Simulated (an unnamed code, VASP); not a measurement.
# W2C in two plane-wave programs, part 2 of 2

Wanted: the spread between two codes on one cell, functional and k mesh. The cell is taken from a series of runs on this material, whose earlier steps may have relaxed, scaled, displaced or heated it; both programs get it as it stands.

VASP 6.6.1 and the unnamed code.

So far: The structure; VASP: zone-centre phonons, PBE.

**3. The unnamed code: zone-centre phonons, PBE**

Level of this step: the unnamed code beside VASP: Kohn-Sham DFT, plane waves, PBE (unnamed code).

The unnamed code runs on its PAW soft_1 files.

The same cell, functional, mesh and smearing now go to the unnamed code, which takes its cutoff from its data sets.

Input file input.yaml:

```yaml
crystal:
  lattice:
    - [2.8164497571, 0.0, 0.0]
    - [-1.4082248786, 2.4391170382, 0.0]
    - [0.0, 0.0, 28.6]
  atoms:
    - { symbol: C, position: [0.0, 0.0, 0.3496503497] }
    - { symbol: W, position: [0.3333333333, 0.6666666667, 0.3972100659] }
    - { symbol: W, position: [0.6666666667, 0.3333333333, 0.3020906335] }
  periodic: [true, true, false]
kpoints:
  mp_grid: { grid: [18, 18, 1] }
hamiltonian:
  xc: pbe
  pseudopotentials: { kind: paw, paw: { folder: soft_1 } }
scf:
  occupations: { method: methfessel_paxton, width: 0.2 }
output:
  eigenvalues: true
phonons:
  method: dfpt
```

Command:

```sh
dft run input.yaml --threads 4 --pin off --max-ram 16384MiB --backend cpu --events-out ev --progress --plain --runs-dir out
```

Numbers of over 12 decimals in the logs are rounded to 6 here.

Log:

```text
Warning: crystal.symmetry: narrowed to the stabiliser of the run's FFT grids — unitary ops 12 → 6. A phonons.method: dfpt run fills in the rows of the dynamical matrix that it does not solve by its symmetry operations, which is exact only for operations that map its FFT grids onto themselves: filled in by any other, the frequencies could depend on the order in which like atoms are typed, or, by more than the grids' own error, on where the crystal sits among the grids' points. Excluded: 6 operations. The run can therefore solve more perturbations, solve them on more k-points, or both, and cost more. [rest of the remark cut]
Engine: dft, aarch64-unknown-linux-gnu
Pseudopotentials: kind: paw
Pseudopotential: C, paw, valence charge 4, recommended cutoff 420 eV (normal), soft_1/C.paw
Pseudopotential: W, paw, valence charge 14, recommended cutoff 420 eV (normal), soft_1/W.paw
Functional definition: PBE
  parameter kappa = 0.804
  parameter beta = 0.066725
  exchange = pbe_x(kappa = kappa, mu = beta*pi^2/3)
  correlation = pbe_c(beta = beta)
Crystal: 3 atoms, lattice volume = 196.472 Å³
Basis set: ecut = 420 eV, 3899 PW (Γ), exchange–correlation on 40×40×384 points (8 copies of the dense FFT grid, shifted against one another)
Bands: 20, of which v1, the nominal top of the filled ones, is band 16 counted from 1 (15 counted from 0)
Symmetry: 12 space group operations
k-points: 91 of 324 (irreducible under 2 space group operations, time reversal used)
Non-local potential: C, projectors of the file, l = 0: 2, l = 1: 2, l = 2: 1
Non-local potential: W, projectors of the file, l = 0: 3, l = 1: 2, l = 2: 2, l = 3: 1
PAW form: soft (Blöchl's): semilocal exchange-correlation on the pseudo side does not see the compensation charge
PAW one-centre angular grid: C, 110 points (default); XC on 64 Gauss nodes
PAW one-centre angular grid: W, 590 points (default); XC on 64 Gauss nodes
Initial density: superposition of atomic densities (neutral atoms: chi_scale 0, normalization atom)
Initial wavefunctions: pseudopotential atomic-orbital guess
Functional: x = pbe(κ = 0.804, μ = 0.219515), c = pbe(β = 0.066725)
SCF iter   1: F=—  HF=-21022.435923 eV  |F-HF|=—  |Δ(HF+E_count)|=         —  Δρ=5.55e-2  dr2=1.36e1  ethr=3.10e-3  ⟨swp⟩=12.3  Hψ=33757  notcnv=0
automatic band count: the SCF goes on with 24 bands, as 20 were too few: they end inside the smearing window of the response
preconditioner: auto → LDOS  [metal: Δε(μ)=0.081 eV  Ē_g=9.569 eV  σ=0.200 eV  W_gap=0.32  n_scr=18 (ndim 8)  ℏωp=10.6 eV  f_vac=0.734  D(μ)=1.09/eV (n_scr^D=8)  β→1.0]
SCF iter   2: F=—  HF=-21027.391071 eV  |F-HF|=—  |Δ(HF+E_count)|=    4.96e0  S|Δr|=    0.00e0  Δρ=8.67e-2  dr2=4.34e1  ethr=3.10e-3  ⟨swp⟩=5.5  Hψ=7614  notcnv=0  defer=226  recentre
SCF iter   3: F=—  HF=-21019.811792 eV  |F-HF|=—  |Δ(HF+E_count)|=    7.58e0  S|Δr|=    0.00e0  Δρ=1.27e-2  dr2=9.05e-1  ethr=3.10e-3  ⟨swp⟩=5.4  Hψ=8172  notcnv=0  defer=180
SCF iter   4: F=—  HF=-21019.658448 eV  |F-HF|=—  |Δ(HF+E_count)|=   1.53e-1  S|Δr|=    0.00e0  Δρ=2.91e-3  dr2=1.25e-2  ethr=2.83e-3  ⟨swp⟩=3.1  Hψ=4121  notcnv=0  defer=235
SCF iter   5: F=—  HF=-21019.664825 eV  |F-HF|=—  |Δ(HF+E_count)|=   6.38e-3  S|Δr|=    0.00e0  Δρ=1.10e-3  dr2=2.88e-3  ethr=3.89e-5  ⟨swp⟩=3.9  Hψ=5515  notcnv=0  defer=230
SCF iter   6: F=—  HF=-21019.664307 eV  |F-HF|=—  |Δ(HF+E_count)|=   5.17e-4  S|Δr|=    0.00e0  Δρ=3.54e-4  dr2=1.82e-4  ethr=8.99e-6  ⟨swp⟩=4.1  Hψ=4558  notcnv=0  defer=230
SCF iter   7: F=—  HF=-21019.664401 eV  |F-HF|=—  |Δ(HF+E_count)|=   9.38e-5  S|Δr|=    0.00e0  Δρ=1.15e-4  dr2=2.88e-5  ethr=5.68e-7  ⟨swp⟩=3.6  Hψ=4509  notcnv=0  defer=230
SCF iter   8: F=—  HF=-21019.664392 eV  |F-HF|=—  |Δ(HF+E_count)|=   8.89e-6  S|Δr|=    0.00e0  Δρ=2.47e-5  dr2=1.24e-6  ethr=9.01e-8  ⟨swp⟩=3.6  Hψ=4448  notcnv=0  defer=230
SCF iter   9: F=—  HF=-21019.664517 eV  |F-HF|=—  |Δ(HF+E_count)|=   1.25e-4  S|Δr|=    0.00e0  Δρ=7.79e-6  dr2=7.49e-8  ethr=3.87e-9  ⟨swp⟩=3.5  Hψ=4305  notcnv=0  defer=230
SCF iter  10: F=—  HF=-21019.664517 eV  |F-HF|=—  |Δ(HF+E_count)|=   3.02e-8  S|Δr|=    0.00e0  Δρ=1.12e-6  dr2=3.79e-9  ethr=2.34e-10  ⟨swp⟩=4.1  Hψ=5198  notcnv=0  defer=230
SCF iter  11: F=—  HF=-21019.664517 eV  |F-HF|=—  |Δ(HF+E_count)|=   5.41e-9  S|Δr|=    0.00e0  Δρ=1.71e-7  dr2=4.94e-11  ethr=1.18e-11  ⟨swp⟩=4.0  Hψ=4605  notcnv=0  defer=230
SCF iter  12: F=-21019.664517 eV  HF=-21019.664517 eV  |F-HF|=3.64e-11  |Δ(HF+E_count)|=  7.68e-10  S|Δr|=    0.00e0  Δρ=3.99e-8  dr2=6.35e-12  ethr=1.00e-12  ⟨swp⟩=26.5  Hψ=23598  notcnv=0
SCF 1 converged in 12 iterations: F = -21019.664517 eV  dr2 = 6.35e-12
  greatest PAW one-centre occupation: 0.999 electrons in one spin orbital (limit 2), on the W atom at site 2 (counted from 0), in its partial waves of l = 0
DFPT response loops at Γ: preconditioner auto → none (partly filled bands, converged f_vac=0.740); β = 0.50; Broyden in place of MSR1
SCF converged after 12 iterations
Stability not checked: this state was not tested for a lower state beside it, because cold or Methfessel-Paxton smearing, or corrected tetrahedra, fill the levels in a way that the test cannot read (fill_not_monotonic; see scf.lower_state_search)
Free energy (F): -21019.664517 eV
Harris-Foulkes:  -21019.664517 eV  (|F-HF|=3.64e-11)
Internal energy: -21019.661916 eV  (E = F + TS)
E sigma→0 (E₀):  -21019.663867 eV
Entropy (-TS):   -0.002601 eV (-0.867 meV/atom)
Fermi energy:    -5.136375 eV
Step filling:    the computed levels leave a gap of 0.0000 eV = 0.0 smearing widths at the electron count; against every level under it full and every level over it empty, smearing changes F+E_penalty+E_count by -2.851 meV and its σ→0 estimate by -2.201 meV
--- Per-component energies (eV) ---
  E_band       = -996.633991
  E_kinetic    = 931.359020
  E_local      = -76604.729034  (includes V_loc(G=0)·N_el)
  E_nonlocal   = -26.782095
  E_hartree    = 37777.562740
  E_xc         = -581.407594
  E_vxc        = -519.301289  (∫ρ·V_xc dr)
  E_paw        = -17255.582821  (= ΣΔE_a)
  E_vpaw       = -332.306668  (= ΣTr[D̂ρ^β])
  E_aug_tail   = 0.000309  (compensation charges beyond the density's cutoff)
  E_ewald      = 34739.917559
  E_smearing   = -0.002601  (= −TS)
  E_closure    = -0.000000  (closes the sum)
  Σ components = -21019.664517   (vs F -21019.664517, Δ=0.00e0)
--- Band table (eV; the first three rows and the last of 91) ---
  k-point 0: bands = [... 12 lower, -8.7690, -6.2404, -6.1527, -5.9212, -5.9212, -3.5781, -3.5781, -3.5161, ... 4 higher]
  k-point 1: bands = [... 12 lower, -8.7468, -6.3096, -6.1294, -6.0780, -5.8069, -4.1825, -3.8715, -3.5286, ... 4 higher]
  k-point 2: bands = [... 12 lower, -8.7000, -6.6294, -6.5168, -5.9496, -5.4689, -4.5045, -4.0907, -3.5505, ... 4 higher]
  k-point 90: bands = [... 12 lower, -7.6235, -6.7926, -6.5914, -5.9215, -4.3571, -3.3272, -2.1386, -0.7584, ... 4 higher]
--- Phonons (Γ-DFPT): 6 representative perturbations + reference, on 91 of 324 k-points (Σ response iterations 32) ---
  ASR residual: 2.990e-5 → 0.000e0 eV/Å²; symmetrization residual: 1.095e-5 eV/Å²
  The last average, over the group as it would stand without the narrowing to the FFT grids, took up to 8.276e-7 eV/Å² of the zone centre's force constants
  ASR residual per site (eV/Å²): 2.99e-5 1.96e-5 1.95e-5
  Γ frequencies (cm⁻¹): 0.00 0.00 0.00 101.37 101.37 175.32 573.61 573.61 732.01
  non-analytic LO–TO correction: not included (Born effective charges unavailable; polar crystals: no LO–TO splitting at Γ)
```

It took 73 s on 4 threads of Arm Neoverse V2, shared host; peak memory 1.4 GiB.

The column dr2 measures how far the density is from self-consistency, as an energy; F and HF (Harris–Foulkes) agree once it is small.

**4. Side by side**

Known differences besides the potentials themselves: the unnamed code cuts the interaction across the vacuum, VASP repeats the sheet with a dipole correction (LDIPOL); the data sets hold 32 valence electrons in the unnamed code (on its PAW soft_1 files) and 16 in VASP; the cutoff is 420 eV in the unnamed code and 600 eV in VASP. Total energies have different zeros and are not compared.

Compared:

```
                              quantity  unnamed  VASP  difference
frequency 1 of the sorted lists (cm⁻¹)     0.0  -53.0       +53.0
```

That frequency is where the two lists differ most. Here are all the zone-centre modes by rising frequency (cm⁻¹; imaginary ones negative). Three are rigid translations and should lie at zero:

```csv
program,modes
unnamed code,"0.0, 0.0, 0.0, 101.4, 101.4, 175.3, 573.6, 573.6, 732.0"
VASP,"-53.0, 0.0, 0.0, 103.1, 103.1, 177.3, 584.5, 584.5, 686.2"
```

Not compared: the zone-centre modes one by one (VASP has an acoustic mode far from zero). Where the cell holds vacuum, a pressure given here is an average over it and none of the material.

**5. What came out**

```yaml
difference_in_frequency_1_of_the_sorted_lists_zone_centre_phonons_pbe: 53 cm⁻¹
```

What this shows: The difference in frequency 1 of the sorted lists is 53 cm⁻¹ (zone-centre phonons, PBE). The data sets hold unlike numbers of valence electrons (32 in the unnamed code and 16 in VASP), so part of the differences may come from the potentials. What causes the difference of the zone-centre phonons, PBE pair stays open here. How closely two codes agree says nothing of how well the functional describes the real material.

**Rerun: the dipole correction in a response run**

The run discussed here is shown in an earlier part, not in this one.

The input of VASP's phonon run of W2C at PBE combines linear response (IBRION = 8) with the dipole correction (LDIPOL). VASP doesn't warn of that, but in this version the combination can spoil the modes that move atoms along the normal. The modes show it: a free slab can be moved in any direction at no cost, so three of them must be zero, yet only two lie within 10 cm⁻¹ of zero.

The rerun leaves the dipole correction out. Changes to INCAR:

```diff
-LDIPOL = .TRUE.
-IDIPOL = 3
-DIPOL = 0.5 0.5 0.35
-LVHAR = .TRUE.
-KPAR = 2
+KPAR = 4
```

KPAR shares the k points among the ranks. The runs side by side:

| run | LDIPOL |
| --- | --- |
| first run | on |
| rerun | off |
| finite displacements | on |

The modes in cm⁻¹, with imaginary ones negative and each column sorted, so that a row need not be the same vibration throughout:

| no. | first run | rerun | finite displacements | unnamed code, unchanged |
| --- | --- | --- | --- | --- |
| 1 | -53.0 | -0.1 | 0.0 | 0.0 |
| 2 | 0.0 | 0.0 | 0.0 | 0.0 |
| 3 | 0.0 | 0.0 | 0.0 | 0.0 |
| 4 | 103.1 | 103.1 | 103.1 | 101.4 |
| 5 | 103.1 | 103.1 | 103.1 | 101.4 |
| 6 | 177.3 | 177.3 | 177.3 | 175.3 |
| 7 | 584.5 | 584.5 | 584.5 | 573.6 |
| 8 | 584.5 | 584.5 | 584.5 | 573.6 |
| 9 | 686.2 | 747.5 | 747.5 | 732.0 |

Finite displacements (IBRION = 6) are an independent check, and do work with the dipole correction. Row by row, the rerun and that check differ by at most 0.1 cm⁻¹. The first run was on 2 MPI ranks of Intel Xeon Platinum 8375C at 2.90GHz (Ice Lake), shared host. The new runs used another build of VASP 6.6.1, on 4 MPI ranks of AMD EPYC (Zen 3) in a virtual machine, shared host.

Row by row, the first run and the rerun differ most at no. 1 (-53.0 against -0.1 cm⁻¹) and no. 9 (686.2 against 747.5 cm⁻¹). Row by row, the rerun and the unnamed code differ most at no. 9 (747.5 against 732.0 cm⁻¹). These values supersede the first ones. Other numbers and conclusions above still rest on the first settings, and may be off too.

[Lines on the potential files, build, host, timing and source positions are cut from VASP's logs without a mark.]

[Logs are printed without paths, hosts, clocks, repeated set-up lines and the standing remarks that a program may print on its own settings, such as how far it seeks lower states.]

[Hosts, paths, dates, database ids (printed as entryN), source tags and the programs' standing remarks are cut or masked in the printed files.]

[VASP runs that did not converge can be left out without a line of their own.]
